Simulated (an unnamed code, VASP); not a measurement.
# Ce: VASP beside the unnamed code

```
Ce
1.0
     0.00000    2.26493    2.26493
     2.26493    0.00000    2.26493
     2.26493    2.26493    0.00000
Ce
1
Direct
  0.00000 0.00000 0.00000
```

Alike in both runs: task single point; functional LDA; k mesh 12 × 12 × 12; occupations methfessel-paxton of order 1, width 1 eV; no spin polarisation.

|  | VASP | unnamed code |
| --- | --- | --- |
| version | VASP 6.6.1 | unnamed code |
| potentials or method | VASP PAW LDA potentials, release 64 (Ce) | plane waves (420 eV) with PAW, scalar-relativistic |
| plane-wave cutoff (eV) | 500 | 420 |
| valence electrons in the cell | 12 | 12 |

```csv
,VASP,unnamed code,unnamed code less VASP
pressure (GPa),-1.1,-1.1,+0.02
```

The unnamed code warns that its potentials were made for another functional, while VASP's fit it. LDA's correlation is that of Perdew and Zunger in VASP and of Perdew and Wang (1992) in the unnamed code.

Neither program's run includes spin-orbit coupling.

How long it took:

- unnamed code: 1.4 s of wall time on 2 threads of an Arm Neoverse V1, started by `dft run input.yaml --threads 2 --pin off --max-ram 5120MiB --backend cpu --events-out ev --progress --plain --runs-dir out`.

Each time is that of a single run on a shared host, so it is rough. A run may also have computed things that aren't shown. The unnamed code was a development build.

Refining the calculation:

The output of the VASP run above holds a warning:

```
Your highest band is occupied at some k-points! Unless you are
performing a calculation for an insulator or semiconductor, without
unoccupied bands, you have included TOO FEW BANDS!! Please increase
the parameter NBANDS in file INCAR to ensure that the highest band
is unoccupied at all k-points. It is always recommended to include
a few unoccupied bands to accelerate the convergence of
molecular-dynamics runs (even for insulators or semiconductors),
since the presence of unoccupied bands improves wavefunction
prediction and helps to suppress 'band-crossings'.
```

With 12 bands the highest one wasn't always empty. A run without an empty band can't tell whether further states should be occupied, and if they should, its results are off.

The run was repeated with this line in the INCAR, and nothing else changed:

```
NBANDS = 18
```

The warning no longer appears.

|  | first run | second run |
| --- | --- | --- |
| energy per atom, σ → 0 (eV) | -6.7787 | -6.7849 |
| pressure (GPa) | -1.14 | -1.54 |

With the change the energy per atom falls by 0.0062 eV and the pressure falls by 0.40 GPa. As far as this setting goes, the second run's values are the better ones. The other settings and the input cell are as before, and weren't tested.

Both runs used VASP 6.6.1, the later one in a build with local bug fixes that don't change this comparison.
